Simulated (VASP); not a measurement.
# Vibrations of SnSe2 at several levels of theory, part 3 of 3

How much do the zone-centre frequencies of SnSe2 depend on the functional? The starting structure is a measured crystal structure from the Crystallography Open Database.

VASP 6.6.1.

Results so far: LDA A2u 243.3 cm⁻¹; LDA at the measured cell A2u 244.5 cm⁻¹; PBEsol A2u 244.1 cm⁻¹.

## (5) Modes with PBE

Level of this step: PBE; plane waves and PAW (Sn_d, Se) (VASP).

PBE, the usual starting point, adds the gradient of the density. The cell comes from a relaxation at this level, not shown (90.63 Å³).

Contents of INCAR:

```
SYSTEM = SnSe2
PREC = Accurate
ENCUT = 450
EDIFF = 1E-08
NELM = 100
ISMEAR = 0
SIGMA = 0.03
LREAL = .FALSE.
ALGO = Normal
GGA = PE
NBANDS = 19
LORBIT = 11
LWAVE = .FALSE.
LCHARG = .FALSE.
KPAR = 2
IBRION = 8
LEPSILON = .TRUE.
ISIF = 2
```

Contents of POSCAR:

```
SnSe2
1.0
    3.8769084907      0.0000000000      0.0000000000
   -1.9384542454      3.3575012411      0.0000000000
    0.0000000000      0.0000000000      6.9625859498
Sn Se
1 2
Direct
    0.0000000000      0.0000000000      0.0000000000
    0.6666666667      0.3333333333      0.7711213559
    0.3333333333      0.6666666667      0.2288786441
```

Contents of KPOINTS:

```
Automatic mesh
0
Gamma
6 6 4
0 0 0
```

PAW data sets: Sn_d and Se (PBE family, release 64).

Run with:

```console
$ mpirun -np 2 vasp_std
```

Output:

```text
[banner, memory and clock lines left out]
running    2 mpi-ranks, on    1 nodes
[...]
LDA part: xc-table for (Slater+PW92), standard interpolation
 POSCAR, INCAR and KPOINTS ok, starting setup
[...]
entering main loop
       N       E                     dE             d eps       ncg     rms          rms(c)
DAV:   1     0.191905900766E+03    0.19191E+03   -0.11236E+04   918   0.132E+03
DAV:   2     0.935105414716E+01   -0.18255E+03   -0.17708E+03  1034   0.343E+02
DAV:   3    -0.114359795000E+02   -0.20787E+02   -0.20536E+02  1102   0.112E+02
DAV:   4    -0.121202173144E+02   -0.68424E+00   -0.68279E+00  1084   0.220E+01
[...]
DAV:  14    -0.118614877589E+02   -0.14289E-06   -0.71873E-08  1228   0.174E-03    0.102E-03
DAV:  15    -0.118614878144E+02   -0.55493E-07   -0.43544E-08   851   0.127E-03    0.216E-04
DAV:  16    -0.118614878213E+02   -0.69172E-08   -0.17223E-09   782   0.280E-04
   1 F= -.11861488E+02 E0= -.11861488E+02  d E =-.403527E-18
 Linear response reoptimize wavefunctions to high precision
[...]
RMM:  14    -0.808286765781E-01    0.10270E-09   -0.20956E-07  3095   0.145E-05    0.450E-08
 first order change of Fermi-energy   0.28929E-05
 force on displaced ion       2 direction 1 :  -2.772  -0.001   0.000
 Born effective charge ion    2 direction 1 :  -2.726  -0.000  -0.000
 Linear response progress:
  Degree of freedom:   4/  4
       N       E                     dE             d eps       ncg     rms          rms(c)
RMM:   1    -0.101165511302E+00   -0.10117E+00    0.68544E-02  2016   0.146E+00
RMM:   2    -0.996396776874E-01    0.15258E-02   -0.19021E-03  1628   0.228E-01    0.894E-02
RMM:   3    -0.994720491598E-01    0.16763E-03   -0.12463E-04  1746   0.711E-02    0.422E-02
RMM:   4    -0.994677679532E-01    0.42812E-05   -0.71148E-05  1759   0.381E-02    0.203E-02
[...]
RMM:  11    -0.994850043796E-01   -0.87791E-07    0.26638E-08  1876   0.566E-05    0.571E-06
RMM:  12    -0.994850222651E-01   -0.17886E-07    0.51298E-08  1881   0.328E-05    0.219E-06
RMM:  13    -0.994850223234E-01   -0.58260E-10    0.31976E-08  1891   0.240E-05    0.941E-07
 first order change of Fermi-energy   0.60966E+00
 force on displaced ion       2 direction 3 :  -0.000  -0.000  -8.150
 Born effective charge ion    2 direction 3 :   0.000   0.000  -0.630
 Born effective charges drift removed
 Linear response finished
```

It took 3.6 min on 2 MPI ranks of Intel Xeon 6975P-C (Granite Rapids), shared host; peak memory 0.79 GiB.

Parts of OUTCAR (step 5):

```text
  Total       -0.0004126     -0.0004126      0.0012267      0.0000000      0.0000000      0.0000000
  in kB       -0.0072943     -0.0072943      0.0216852      0.0000000      0.0000000      0.0000000
  external PRESSURE =       0.0023655 kB  Pullay stress =       0.0000000 kB

 POSITION                                       TOTAL-FORCE (eV/Angst)
 -----------------------------------------------------------------------------------
      0.00000      0.00000      0.00000        -0.000000      0.000000      0.000000
      1.93845      1.11917      5.36900        -0.000000      0.000000      0.000188
     -0.00000      2.23833      1.59359         0.000000     -0.000000     -0.000188
 -----------------------------------------------------------------------------------
    total drift:                               -0.000000     -0.000000      0.000000

 MACROSCOPIC STATIC DIELECTRIC TENSOR (including local field effects in DFT)
 ------------------------------------------------------
          11.633912    -0.000000     0.000000
          -0.000000    11.633912    -0.000000
           0.000000     0.000000     5.059068
 ------------------------------------------------------

 MACROSCOPIC STATIC DIELECTRIC TENSOR IONIC CONTRIBUTION
 ------------------------------------------------------
          11.295642    -0.000000    -0.000000
          -0.000000    11.295642     0.000000
          -0.000000     0.000000     0.210608
 ------------------------------------------------------

[... 1 part as in an earlier step ...]

[... 1 further part left out ...]
```

With PBE the modes are A2u 242.0, A1g 176.0, Eu 137.3, Eg 105.0 cm⁻¹; the largest shift is -22.2 cm⁻¹, in Eg, from LDA.

## (6) Modes with PBEsol + D3(BJ)

D3 with Becke-Johnson damping keeps a finite attraction at short range. The cell comes from a relaxation at this level, not shown (71.89 Å³).

Edit INCAR of step 5 so:

```diff
@@ -9,3 +9,4 @@
 ALGO = Normal
-GGA = PE
+GGA = PS
+IVDW = 12
 NBANDS = 19
@@ -15,4 +16,6 @@
 KPAR = 2
-IBRION = 8
-LEPSILON = .TRUE.
+IBRION = 6
+NFREE = 2
+POTIM = 0.015
+NSW = 1
 ISIF = 2
```

Contents of POSCAR:

```
SnSe2
1.0
    3.7972104311      0.0000000000      0.0000000000
   -1.8986052156      3.2884806968      0.0000000000
    0.0000000000      0.0000000000      5.7569654763
Sn Se
1 2
Direct
    0.0000000000      0.0000000000      0.0000000000
    0.6666666667      0.3333333333      0.7248657826
    0.3333333333      0.6666666667      0.2751342174
```

KPOINTS is that of step 5.

Run with:

```console
$ mpirun -np 2 vasp_std
```

Output:

```text
[banner, memory and clock lines left out]
running    2 mpi-ranks, on    1 nodes
[...]
[... a notice as in an earlier step ...]

 LDA part: xc-table for (Slater+PW92), standard interpolation
 POSCAR, INCAR and KPOINTS ok, starting setup
[...]
entering main loop
       N       E                     dE             d eps       ncg     rms          rms(c)
DAV:   1     0.193125596208E+03    0.19313E+03   -0.11163E+04   912   0.142E+03
DAV:   3    -0.124364427649E+02   -0.21436E+02   -0.21045E+02  1117   0.113E+02
DAV:   4    -0.131677650558E+02   -0.73132E+00   -0.72945E+00  1083   0.219E+01
DAV:   5    -0.131836047113E+02   -0.15840E-01   -0.15837E-01  1207   0.343E+00    0.519E+00
[...]
DAV:  13    -0.129300186102E+02   -0.70461E-07   -0.44540E-07   980   0.478E-03    0.146E-03
DAV:  14    -0.129300186328E+02   -0.22516E-07   -0.25454E-08   893   0.961E-04    0.446E-04
DAV:  15    -0.129300186246E+02    0.81532E-08   -0.49724E-09   728   0.582E-04
   1 F= -.13992165E+02 E0= -.13992165E+02  d E =-.105898E-11
[... from here on, the cycles between the ionic steps are left out ...]
   2 F= -.13991550E+02 E0= -.13991550E+02  d E =-.928383E-12
   3 F= -.13991550E+02 E0= -.13991550E+02  d E =-.929059E-12
   4 F= -.13990488E+02 E0= -.13990488E+02  d E =-.810034E-12
   5 F= -.13990488E+02 E0= -.13990488E+02  d E =-.810200E-12
   6 F= -.13991718E+02 E0= -.13991718E+02  d E =-.108167E-11
   7 F= -.13991718E+02 E0= -.13991718E+02  d E =-.107931E-11
   8 F= -.13991188E+02 E0= -.13991188E+02  d E =-.939749E-21
   9 F= -.13991181E+02 E0= -.13991181E+02  d E =-.750047E-11
 Finite differences progress:
  Degree of freedom:   4/  4
  Displacement:        2/  2
  Total:               8/  8
```

Run time: 1.7 min. Hardware: 2 MPI ranks; peak memory 0.63 GiB.

From OUTCAR (step 6):

```text
 Edisp (eV)   -1.06201

 Edisp (eV)   -1.06227

  Total      -0.07395    -0.07395    -0.19643     0.00000     0.00000    -0.00000
  in kB      -1.64820    -1.64820    -4.37782     0.00000     0.00000    -0.00000
  external pressure =       -2.56 kB  Pullay stress =        0.00 kB

 POSITION                                       TOTAL-FORCE (eV/Angst)
 -----------------------------------------------------------------------------------
      0.00000      0.00000      0.00000         0.000000     -0.000000     -0.110357
      1.89861      1.09616      4.15803        -0.000000      0.000000      0.129403
     -0.00000      2.19232      1.58394        -0.000000      0.000000     -0.019046
 -----------------------------------------------------------------------------------
    total drift:                               -0.000000      0.000000     -0.000057

  FREE ENERGIE OF THE ION-ELECTRON SYSTEM (eV)
  ---------------------------------------------------
  free  energy   TOTEN  =       -13.9911811297 eV

  energy  without entropy=      -13.9911811297  energy(sigma->0) =      -13.99118113

[... 1 part as in an earlier step ...]

[... 2 further parts left out ...]
[key lines of the parts left out:]
E-fermi :   5.3372
```

The log as kept lacks single lines of electronic cycles.

The last energy, forces and stress in OUTCAR belong to the last displaced cell, not to that of POSCAR.

With PBEsol + D3(BJ) the modes are A2u 244.4, A1g 185.4, Eu 148.2, Eg 133.8 cm⁻¹; the largest shift is +6.6 cm⁻¹, in Eg, from LDA.

## (7) Modes with r2SCAN

r2SCAN adds the kinetic-energy density, costs more than a GGA and is run with LASPH. The cell comes from a relaxation at this level, not shown (83.31 Å³).

Edit INCAR of step 6 so:

```diff
@@ -9,4 +9,4 @@
 ALGO = Normal
-GGA = PS
-IVDW = 12
+METAGGA = R2SCAN
+LASPH = .TRUE.
 NBANDS = 19
```

Contents of POSCAR:

```
SnSe2
1.0
    3.8444555124      0.0000000000      0.0000000000
   -1.9222277562      3.3293961374      0.0000000000
    0.0000000000      0.0000000000      6.5087885965
Sn Se
1 2
Direct
    0.0000000000      0.0000000000      0.0000000000
    0.6666666667      0.3333333333      0.7583407305
    0.3333333333      0.6666666667      0.2416592695
```

KPOINTS is that of step 6.

Run with:

```console
$ mpirun -np 2 vasp_std
```

Output:

```text
[banner, memory and clock lines left out]
running    2 mpi-ranks, on    1 nodes
[...]
[... a notice as in an earlier step ...]

 LDA part: xc-table for (None), standard interpolation
 POSCAR, INCAR and KPOINTS ok, starting setup
[...]
entering main loop
       N       E                     dE             d eps       ncg     rms          rms(c)
DAV:   1     0.148590447394E+03    0.14859E+03   -0.11690E+04   921   0.141E+03
DAV:   2    -0.361118616689E+02   -0.18470E+03   -0.17905E+03   985   0.354E+02
DAV:   3    -0.582745913706E+02   -0.22163E+02   -0.21601E+02  1126   0.117E+02
DAV:   4    -0.590645062196E+02   -0.78991E+00   -0.78753E+00  1081   0.232E+01
[...]
DAV:  14    -0.546293507701E+02    0.19938E-06   -0.82038E-08  1001   0.216E-03    0.306E-04
DAV:  15    -0.546293507959E+02   -0.25818E-07   -0.31449E-09   689   0.443E-04    0.148E-04
DAV:  16    -0.546293507942E+02    0.17244E-08   -0.11878E-09   555   0.282E-04
   1 F= -.54629351E+02 E0= -.54629351E+02  d E =-.150071E-16
[... from here on, the cycles between the ionic steps are left out ...]
   2 F= -.54628740E+02 E0= -.54628740E+02  d E =-.161743E-16
   3 F= -.54628740E+02 E0= -.54628740E+02  d E =-.161369E-16
   4 F= -.54627552E+02 E0= -.54627552E+02  d E =-.521715E-16
   5 F= -.54627552E+02 E0= -.54627552E+02  d E =-.520458E-16
   6 F= -.54628982E+02 E0= -.54628982E+02  d E =-.869630E-18
   7 F= -.54628981E+02 E0= -.54628981E+02  d E =-.865754E-18
   8 F= -.54628334E+02 E0= -.54628334E+02  d E =-.438093E-20
   9 F= -.54628343E+02 E0= -.54628343E+02  d E =-.381027E-11
 Finite differences progress:
  Degree of freedom:   4/  4
  Displacement:        2/  2
  Total:               8/  8
```

Wall time 7.6 min (2 MPI ranks); peak memory 0.69 GiB.

Parts of OUTCAR (step 7):

```text
  Total       -0.0833111     -0.0833111     -0.2257315      0.0000000      0.0000000     -0.0000000
  in kB       -1.6021856     -1.6021856     -4.3411240      0.0000000      0.0000000     -0.0000000
  external PRESSURE =      -2.5151651 kB  Pullay stress =       0.0000000 kB

 POSITION                                       TOTAL-FORCE (eV/Angst)
 -----------------------------------------------------------------------------------
      0.00000      0.00000      0.00000        -0.000000      0.000000     -0.116550
      1.92223      1.10980      4.92088        -0.000000      0.000000      0.133306
     -0.00000      2.21960      1.57291         0.000000     -0.000000     -0.016756
 -----------------------------------------------------------------------------------
    total drift:                                0.000000     -0.000000     -0.000050

  FREE ENERGIE OF THE ION-ELECTRON SYSTEM (eV)
  ---------------------------------------------------
  free  energy   TOTEN  =       -54.6283434677 eV

  energy  without entropy=      -54.6283434677  energy(sigma->0) =      -54.62834347

[... 1 part as in an earlier step ...]

[... 2 further parts left out ...]
[key lines of the parts left out:]
E-fermi :   3.1569
```

With r2SCAN the modes are A2u 251.6, A1g 187.0, Eu 146.1, Eg 116.3 cm⁻¹; the largest shift is -10.9 cm⁻¹, in Eg, from LDA.

## (8) Modes with r2SCAN + rVV10 (not reached)

rVV10 adds a nonlocal correlation energy for dispersion. The run named in the heading was never made; what follows is the relaxation that should come before it.

Contents of INCAR:

```
SYSTEM = SnSe2
PREC = Accurate
ENCUT = 450
EDIFF = 1E-07
NELM = 100
ISMEAR = 0
SIGMA = 0.03
LREAL = .FALSE.
ALGO = Normal
METAGGA = R2SCAN
LUSE_VDW = .TRUE.
IVDW_NL = 2
BPARAM = 11.95
CPARAM = 0.0093
LASPH = .TRUE.
NBANDS = 19
LORBIT = 11
LWAVE = .FALSE.
LCHARG = .FALSE.
KPAR = 2
IBRION = 2
NSW = 50
ISIF = 3
EDIFFG = -0.002
```

Contents of POSCAR:

```
SnSe2
1.0
    3.8108000000      0.0000000000      0.0000000000
   -1.9054000000      3.3002496087      0.0000000000
    0.0000000000      0.0000000000      6.1410000000
Sn Se
1 2
Direct
    0.0000000000      0.0000000000      0.0000000000
    0.6666666667      0.3333333333      0.7508000000
    0.3333333333      0.6666666667      0.2492000000
```

KPOINTS is that of step 7.

Run with:

```console
$ mpirun -np 2 vasp_std
```

Output:

```text
[banner, memory and clock lines left out]
running    2 mpi-ranks, on    1 nodes
[...]
|                                                                             |
|               ----> ADVICE to this user running VASP <----                  |
|                                                                             |
|     You have switched on vdW-DFT.                                           |
|     This routine was written and supplied by Jiri Klimes. We recommend      |
|     that you carefully read and cite the following publications:            |
|       J. Klimes, D.R. Bowler, A. Michelides                                 |
|          J. Phys.: Cond Matt. 22 022201 (2010)                              |
|       J. Klimes, D.R. Bowler, A. Michelides                                 |
|          Phys. Rev. B. 83, 195131 (2011)                                    |
|     and references therein.                                                 |
|                                                                             |

[...]
2 F= -.53939177E+02 E0= -.53939177E+02  d E =-.358745E-02
   3 F= -.53965858E+02 E0= -.53965858E+02  d E =-.302685E-01
   4 F= -.53965857E+02 E0= -.53965857E+02  d E =-.302671E-01
   5 F= -.53966853E+02 E0= -.53966853E+02  d E =-.996364E-03
   6 F= -.53967004E+02 E0= -.53967004E+02  d E =-.114695E-02
   7 F= -.53967003E+02 E0= -.53967003E+02  d E =-.114672E-02
   8 F= -.53967015E+02 E0= -.53967015E+02  d E =-.117125E-04
   9 F= -.53967015E+02 E0= -.53967015E+02  d E =-.115312E-04
  10 F= -.53967023E+02 E0= -.53967023E+02  d E =-.838936E-05
  11 F= -.53967045E+02 E0= -.53967045E+02  d E =-.296624E-04
  12 F= -.53967069E+02 E0= -.53967069E+02  d E =-.543271E-04
  13 F= -.53967046E+02 E0= -.53967046E+02  d E =-.314851E-04
  14 F= -.53967073E+02 E0= -.53967073E+02  d E =-.578165E-04
  15 F= -.53967074E+02 E0= -.53967074E+02  d E =-.125447E-05
  16 F= -.53967080E+02 E0= -.53967080E+02  d E =-.748559E-05
  17 F= -.53967081E+02 E0= -.53967081E+02  d E =-.780231E-05
  18 F= -.53967078E+02 E0= -.53967078E+02  d E =-.536409E-05
[...]
hard stop encountered!  aborting job ...
[...]
|     The electronic self-consistency was not achieved in the given           |
[...]
soft stop encountered!  aborting job ...
  19 F= -.53967080E+02 E0= -.53967080E+02  d E =-.198573E-19
 deleting file STOPCAR
```

Wall time 20 min (2 MPI ranks); peak memory 0.68 GiB.

Logs of long relaxations may skip ionic steps without a mark.

The run was stopped at its time limit, after 19 ionic steps.

## (9) Comparison

```
                     run            ended    A2u    A1g     Eu     Eg                method  core minutes
                     LDA        converged  243.3  181.9  145.4  127.2   perturbation theory          7.27
LDA at the measured cell        converged  244.5  180.2  144.2  118.5   perturbation theory          6.03
                  PBEsol        converged  244.1  180.1  143.9  118.5   perturbation theory          6.37
                     PBE        converged  242.0  176.0  137.3  105.0   perturbation theory           7.2
         PBEsol + D3(BJ)        converged  244.4  185.4  148.2  133.8  finite displacements          3.37
                  r2SCAN        converged  251.6  187.0  146.1  116.3  finite displacements          15.2
          r2SCAN + rVV10  cut off by time      -      -      -      -                     -          40.6
```

Modes are in cm⁻¹, degenerate ones as one, matched between runs by symmetry and order. A number in brackets counts the listed modes of one symmetry from the lowest. The symmetry labels come from an automatic analysis and can be wrong where levels nearly coincide. Core minutes are wall time times ranks of the run shown, on a shared host.

## (10) What came out

```json
{
  "A2u, LDA": "243.3 cm⁻¹",
  "Eg, LDA": "127.2 cm⁻¹",
  "A2u, LDA at the measured cell": "244.5 cm⁻¹",
  "Eg, LDA at the measured cell": "118.5 cm⁻¹",
  "A2u, PBEsol": "244.1 cm⁻¹",
  "Eg, PBEsol": "118.5 cm⁻¹",
  "A2u, PBE": "242.0 cm⁻¹",
  "Eg, PBE": "105.0 cm⁻¹",
  "A2u, PBEsol + D3(BJ)": "244.4 cm⁻¹",
  "Eg, PBEsol + D3(BJ)": "133.8 cm⁻¹",
  "A2u, r2SCAN": "251.6 cm⁻¹",
  "Eg, r2SCAN": "116.3 cm⁻¹"
}
```

On the cells relaxed at each level, the A2u mode of SnSe2, the highest of the listed ones in the run with LDA, lies between 242 cm⁻¹ (PBE) and 252 cm⁻¹ (r2SCAN). On the cells relaxed at each level, the Eg mode of SnSe2, the lowest of the listed ones in the run with LDA, lies between 105 cm⁻¹ (PBE) and 134 cm⁻¹ (PBEsol + D3(BJ)). Taking the measured cell, +4.5 % in volume, instead of the one relaxed with LDA moves Eg by -8.7 cm⁻¹. The edges differ by a +0.1 %, b +0.1 % and c +4.3 %. Some levels use perturbation theory and the others finite displacements, so their times can't be compared. LASPH is on in some of these runs and off in others, which adds a little to the differences. The dielectric constants and Born charges in the logs aren't compared here; at a small gap they can be far off, and in a run without a gap they mean nothing. The bonds form layers, and most of these levels lack the dispersion that acts between them, which bears on the cells and on modes in which layers move against each other. The relaxed cells differ from the measured one by up to 13 % along an edge (PBE), so the modes are those of cells that far off. The frequencies are harmonic, and the splitting of polar modes by their long-range field is left out. No result to use came from r2SCAN + rVV10. Further runs on this material are not shown.

## Going back: too coarse a k mesh for the dielectric tensor

The dielectric tensor of the phonon run in step 5 comes from a 6×6×4 mesh. It converges far more slowly with the k mesh than the energy does, because the transitions with the least energy weigh most and often lie in a small part of the zone. VASP doesn't warn of that, so only denser meshes can show it.

The rerun has a denser mesh (without the modes, to save time). Changes to INCAR:

```diff
-IBRION = 8
```

KPOINTS:

```
Automatic mesh
0
Gamma
18 18 12
0 0 0
```

VASP rounds the bands to 24 for these ranks. The runs of the test:

| run | k mesh | ε∞ xx | ε∞ zz | wall time |
| --- | --- | --- | --- | --- |
| first run | 6×6×4 | 11.634 | 5.059 | 3.6 min |
| the same again | 6×6×4 | 11.634 | 5.059 | 69 s |
| test | 9×9×6 | 10.442 | 4.972 | 90 s |
| test | 12×12×8 | 10.201 | 4.968 | 3.3 min |
| rerun | 18×18×12 | 10.123 | 4.970 | 8.3 min |

The last step of the series changes these results by at most 0.078 in ε∞, which is about how well the rerun is converged in this setting. The first run was on 2 MPI ranks of Intel Xeon 6975P-C (Granite Rapids), shared host. The new runs used another build of VASP 6.6.1, on 16 MPI ranks of AMD EPYC (Zen 3) in a virtual machine, shared host.

ε∞ xx goes from 11.634 to 10.123 (-13.0 %). These values supersede the first ones. Other numbers and conclusions above still rest on the first settings, and may be off too.

[Lines on the potential files, build, host, timing and source positions are cut from VASP's logs without a mark.]

[Logs are printed without paths, hosts, clocks, repeated set-up lines and the standing remarks that a program may print on its own settings, such as how far it seeks lower states.]

[Hosts, paths, dates, database ids (printed as entryN), source tags and the programs' standing remarks are cut or masked in the printed files.]
